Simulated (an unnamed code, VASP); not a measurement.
# CuF2: VASP beside the unnamed code, part 3 of 3

Wanted: the spread between two codes on one cell, functional and k mesh.  Valence electrons are named where the data sets of a main pair hold unlike numbers.

VASP 6.6.1 and the unnamed code.

So far. Step 3 (unnamed code: single point, PBEsol): The run ends at a pressure of -0.58 GPa, with forces up to 0.24 eV/Å. Step 7 (unnamed code: single point, LDA): The run ends at a pressure of -6.85 GPa, with forces up to 0.29 eV/Å.

**10. VASP: single point, PBEsol, spin-orbit coupling**

Level of this step: PBEsol, spin-orbit coupling, spin-polarised from an antiferromagnetic start; plane waves and PAW (Cu, F) (VASP).

A single point takes one fixed geometry, so differences don't come from the geometry; what else differs is listed under the comparison.

Contents of INCAR:

```
SYSTEM = CuF2
PREC = Accurate
ENCUT = 480
EDIFF = 1E-06
NELM = 150
ISMEAR = 1
SIGMA = 0.15
LREAL = .FALSE.
ALGO = Normal
GGA = PS
LNONCOLLINEAR = .TRUE.
MAGMOM = 0 0 0.6 0 0 -0.6 0 0 0 0 0 0 0 0 0 0 0 0
NBANDS = 62
GGA_COMPAT = .FALSE.
LASPH = .TRUE.
LSORBIT = .TRUE.
LORBMOM = .TRUE.
ISYM = -1
LMAXMIX = 4
LORBIT = 11
LWAVE = .FALSE.
LCHARG = .FALSE.
KPAR = 4
```

Contents of POSCAR:

```
CuF2
1.0
    3.3200000000      0.0000000000      0.0000000000
    0.0000000000      4.5400000000      0.0000000000
   -2.7868682953      0.0000000000      4.5589330534
Cu F
2 4
Direct
    0.0000000000      0.5000000000      0.5000000000
    0.0000000000      0.0000000000      0.0000000000
    0.2560000000      0.2000000000      0.8000000000
    0.7440000000      0.7000000000      0.7000000000
    0.7440000000      0.8000000000      0.2000000000
    0.2560000000      0.3000000000      0.3000000000
```

Contents of KPOINTS:

```
Automatic mesh
0
Gamma
8 6 6
0 0 0
```

Potentials, in the order of the species: Cu and F (PBE family, release 64).

Launch:

```console
mpirun -np 4 vasp_ncl
```

Numbers of over 12 decimals in the logs are rounded to 6 here.

The log of the run:

```text
[banner, memory and clock lines left out]
running    4 mpi-ranks, on    1 nodes
[...]
[... a notice as in an earlier step ...]

 LDA part: xc-table for (Slater+PW92), standard interpolation
 POSCAR, INCAR and KPOINTS ok, starting setup
[...]
entering main loop
       N       E                     dE             d eps       ncg     rms          rms(c)
DAV:   1     0.748626335454E+03    0.74863E+03   -0.22176E+04 36062   0.216E+03
DAV:   2     0.117778117492E+03   -0.63085E+03   -0.58369E+03 38136   0.592E+02
DAV:   3    -0.190430118150E+02   -0.13682E+03   -0.13169E+03 40460   0.287E+02
DAV:   4    -0.305065625321E+02   -0.11464E+02   -0.11224E+02 51830   0.906E+01
[...]
DAV:  31    -0.253105818114E+02    0.14648E-05   -0.53122E-05 44252   0.775E-02    0.124E-02
DAV:  32    -0.253105829451E+02   -0.11336E-05   -0.27307E-06 34764   0.190E-02    0.124E-02
DAV:  33    -0.253105826068E+02    0.33827E-06   -0.71243E-07 24364   0.915E-03
   1 F= -.25310583E+02 E0= -.25313123E+02  d E =0.762256E-02  mag=     0.0038     0.0012    -0.0001
```

Parts of OUTCAR (step 10):

```text
  Total       -0.2829508     -0.6637468     -0.7427980      0.0001476      0.0004143      0.0953368
  in kB       -6.5972721    -15.4758993    -17.3190533      0.0034425      0.0096596      2.2228687
  external PRESSURE =     -13.1307416 kB  Pullay stress =       0.0000000 kB

 POSITION                                       TOTAL-FORCE (eV/Angst)
 -----------------------------------------------------------------------------------
     -1.39343      2.27000      2.27947         0.000004      0.000056     -0.000004
      0.00000      0.00000      0.00000        -0.000015     -0.000019      0.000063
     -1.37957      0.90800      3.64715        -0.005911      0.157189     -0.159288
      0.51927      3.17800      3.19125         0.005857      0.157124      0.159326
      1.91271      3.63200      0.91179         0.005876     -0.157122      0.159297
      0.01386      1.36200      1.36768        -0.005810     -0.157228     -0.159393
 -----------------------------------------------------------------------------------
    total drift:                                0.000103     -0.000075     -0.000210

  FREE ENERGIE OF THE ION-ELECTRON SYSTEM (eV)
  ---------------------------------------------------
  free  energy   TOTEN  =       -25.3105826068 eV

  energy  without entropy=      -25.3182051627  energy(sigma->0) =      -25.31312346

 magnetization (x)
# of ion       s       p       d       tot
------------------------------------------
    1       -0.000  -0.000   0.026   0.026
    2        0.000   0.000  -0.023  -0.023
    3        0.000   0.001   0.000   0.001
    4        0.000  -0.000   0.000  -0.000
    5        0.000   0.001   0.000   0.001
    6        0.000  -0.000   0.000  -0.000
--------------------------------------------------
tot          0.000   0.001   0.003   0.004

 magnetization (y)
# of ion       s       p       d       tot
------------------------------------------
    1       -0.000  -0.000   0.004   0.003
    2       -0.000  -0.000  -0.002  -0.002
    3        0.000   0.000   0.000   0.000
    4        0.000  -0.000   0.000   0.000
    5        0.000   0.000   0.000   0.000
    6        0.000   0.000   0.000   0.000
--------------------------------------------------
tot         -0.000  -0.000   0.001   0.001

 magnetization (z)
# of ion       s       p       d       tot
------------------------------------------
    1       -0.004  -0.003   0.588   0.581
    2        0.004   0.003  -0.588  -0.581
    3        0.000  -0.000   0.000   0.000
    4       -0.000   0.000   0.000  -0.000
    5        0.000  -0.000   0.000   0.000
    6       -0.000   0.000   0.000  -0.000
--------------------------------------------------
tot         -0.000   0.000  -0.000  -0.000

[... 1 part as in an earlier step ...]

[... 2 further parts left out ...]
[key lines of the parts left out:]
E-fermi :   1.5161
```

The run ends at a pressure of -1.31 GPa, with forces up to 0.22 eV/Å.

**11. The unnamed code: single point, PBEsol, spin-orbit coupling**

The same cell, functional, mesh and smearing now go to the unnamed code, which takes its cutoff from its data sets.

The cell is taken from a series of VASP runs on this material, whose earlier steps may have relaxed, scaled or displaced it; both programs get it as it stands.

Contents of input.yaml:

```yaml
crystal:
  lattice:
    - [3.32, 0.0, 0.0]
    - [0.0, 4.54, 0.0]
    - [-2.7868682953, 0.0, 4.5589330534]
  atoms:
    - { symbol: Cu, position: [0.0, 0.5, 0.5], spin: 0.6, spin_axis: [0.0, 0.0, 0.6] }
    - { symbol: Cu, position: [0.0, 0.0, 0.0], spin: 0.6, spin_axis: [0.0, 0.0, -0.6] }
    - { symbol: F, position: [0.256, 0.2, 0.8] }
    - { symbol: F, position: [0.744, 0.7, 0.7] }
    - { symbol: F, position: [0.744, 0.8, 0.2] }
    - { symbol: F, position: [0.256, 0.3, 0.3] }
hamiltonian:
  xc: pbesol
  pseudopotentials: { kind: paw_fr }
magnetization:
  noncollinear: true
  spin_orbit: true
kpoints:
  mp_grid: { grid: [8, 6, 6] }
scf:
  occupations: { method: methfessel_paxton, width: 0.15 }
  n_extra_bands: 10
output:
  forces: true
  stress: true
  eigenvalues: true
```

Launch:

```console
dft run input.yaml --threads 4 --pin off --max-ram 9216MiB --backend cpu --events-out ev --progress --plain --runs-dir out
```

The log of the run:

```text
[...]
k-point 0: bands = [... 62 lower, 5.8188, 5.8368, 6.1656, 6.1770, 7.0013, 7.0726, 9.3457, 9.3608, ... 6 higher]
  k-point 1: bands = [... 62 lower, 5.7737, 5.7921, 6.1273, 6.1434, 6.9309, 6.9964, 9.7260, 9.7417, ... 6 higher]
  k-point 2: bands = [... 62 lower, 5.6730, 5.6867, 6.0210, 6.0512, 6.7640, 6.8068, 10.6882, 10.7051, ... 6 higher]
  k-point 103: bands = [... 62 lower, 5.2060, 5.2511, 6.1275, 6.1461, 6.8269, 6.8626, 14.6871, 14.6978, ... 6 higher]
[key lines of the parts left out:]
SCF converged after 40 iterations
Magnetization: |M| = 0.2452 μB,  M = (+0.0000, -0.2452, -0.0000) μB
Free energy (F): -16377.696472 eV
Fermi energy:    6.181081 eV
P = ⅓ Tr σ = -0.5457 GPa (-5.457 kbar)
```

The job ended after 97 s (4 threads of Intel Xeon Platinum 8559C (Emerald Rapids), shared host; peak memory 1.3 GiB).

The run ends at a pressure of -0.55 GPa, with forces up to 0.24 eV/Å.

**12. Side by side**

What differs besides the data sets and the points named for the pairs above, as far as they apply: spin-orbit coupling enters by fully relativistic files in the unnamed code and inside the spheres in VASP; non-collinear GGA is multicollinear in the unnamed code and locally collinear in VASP; the data sets hold 66 valence electrons in the unnamed code (on its fully relativistic PAW (standard-fr) files) and 50 in VASP. Total energies have different zeros and are not compared.

Both answers:

```tsv
quantity	unnamed code	VASP	difference
pressure (GPa)	-0.55	-1.31	+0.77
pressure without the unnamed code's Pulay correction (GPa)	-1.36	-1.31	-0.04
moment on Cu1, size (μB)	0.58	0.58	0.00
moment on Cu2, size (μB)	0.58	0.58	0.00
```

Forces (eV/Å; atoms numbered as in POSCAR):

```tsv
atom	unnamed code x, y, z	VASP x, y, z
Cu1	0.000, 0.000, 0.000	0.000, 0.000, 0.000
Cu2	0.000, 0.000, 0.000	0.000, 0.000, 0.000
F3	-0.048, 0.163, -0.166	-0.006, 0.157, -0.159
F4	0.048, 0.163, 0.166	0.006, 0.157, 0.159
F5	0.048, -0.163, 0.166	0.006, -0.157, 0.159
F6	-0.048, -0.163, -0.166	-0.006, -0.157, -0.159
```

The forces differ by 20 meV/Å r.m.s., which is 19.1 % of the r.m.s. force of 0.106 eV/Å (both taken over all components). The two runs ended with unlike total or site moments, perhaps in different magnetic states; the other differences may follow from that, so they don't measure the programs' precision. The unnamed code's pressure holds a Pulay correction of 0.81 GPa; VASP's holds none.

**13. What the set-up changes**

Further runs change the set-up of one program: the unnamed code's method, potentials or start, or VASP's data sets, cutoff or form of LDA. The table gives the unnamed code less VASP for each quantity, since a change that brings one quantity closer may part another. Site moments also change with the sphere that a data set brings.

```tsv
run	r.m.s. force difference (meV/Å)	pressure (GPa)	pressure without the unnamed code's Pulay correction (GPa)	moment on Cu1, size (μB)	moment on Cu2, size (μB)
as above	20	0.77	-0.045	3.5e-4	4.8e-4
cores kept as stored	20	0.79	0.0054	-2.0e-4	-6.5e-5
norm-conserving potentials (cutoff 1252 eV)	7.1	0.81		0.0056	0.0058
```

Wall times of the further runs, in the table's order: the unnamed code 91 s and the unnamed code 6.4 min, on 4 threads of Intel Xeon Platinum 8559C (Emerald Rapids), shared host.

**14. Summary of results**

| Item | Value |
| --- | --- |
| r.m.s. force difference (single point, PBEsol) | 28 meV/Å |
| difference in gap on the k mesh (single point, PBEsol) | 0.091 eV |
| r.m.s. force difference (single point, LDA) | 25 meV/Å |
| difference in pressure (single point, LDA) | 0.65 GPa |
| difference in moment on Cu2, size (single point, PBEsol, spin-orbit coupling) | 4.8e-4 μB |
| r.m.s. force difference (single point, PBEsol, spin-orbit coupling) | 20 meV/Å |

**Reading.** The r.m.s. force difference is 28 meV/Å (single point, PBEsol), beyond the 12 meV/Å picked in this series as the mark of a large difference. The data sets hold unlike numbers of valence electrons (66 in the unnamed code and 50 in VASP), so part of the differences may come from the potentials. By the marks of this series, far apart in the single point, PBEsol pair: the r.m.s. force difference, 28 meV/Å and the difference in gap on the k mesh, 0.091 eV. Single point, PBEsol, norm-conserving potentials (cutoff 1252 eV): r.m.s. force difference goes from 28 to 15 meV/Å; the difference in pressure goes from -0.14 to -0.22 GPa. Single point, LDA, cores kept as stored: the difference in pressure without the unnamed code's Pulay correction goes from -0.41 to -0.25 GPa. Single point, LDA, norm-conserving potentials (cutoff 1252 eV): r.m.s. force difference goes from 25 to 8.7 meV/Å. The runs of the single point, PBEsol, spin-orbit coupling pair ended with unlike moments, so it says little about numerical agreement. 4 further pairs of this series are not shown here. How closely two codes agree says nothing of how well the functional describes the real material.

[Lines on the potential files, build, host, timing and source positions are cut from VASP's logs without a mark.]

[Logs are printed without paths, hosts, clocks, repeated set-up lines and the standing remarks that a program may print on its own settings, such as how far it seeks lower states.]

[Hosts, paths, dates, database ids (printed as entryN), source tags and the programs' standing remarks are cut or masked in the printed files.]

[VASP runs that did not converge can be left out without a line of their own.]
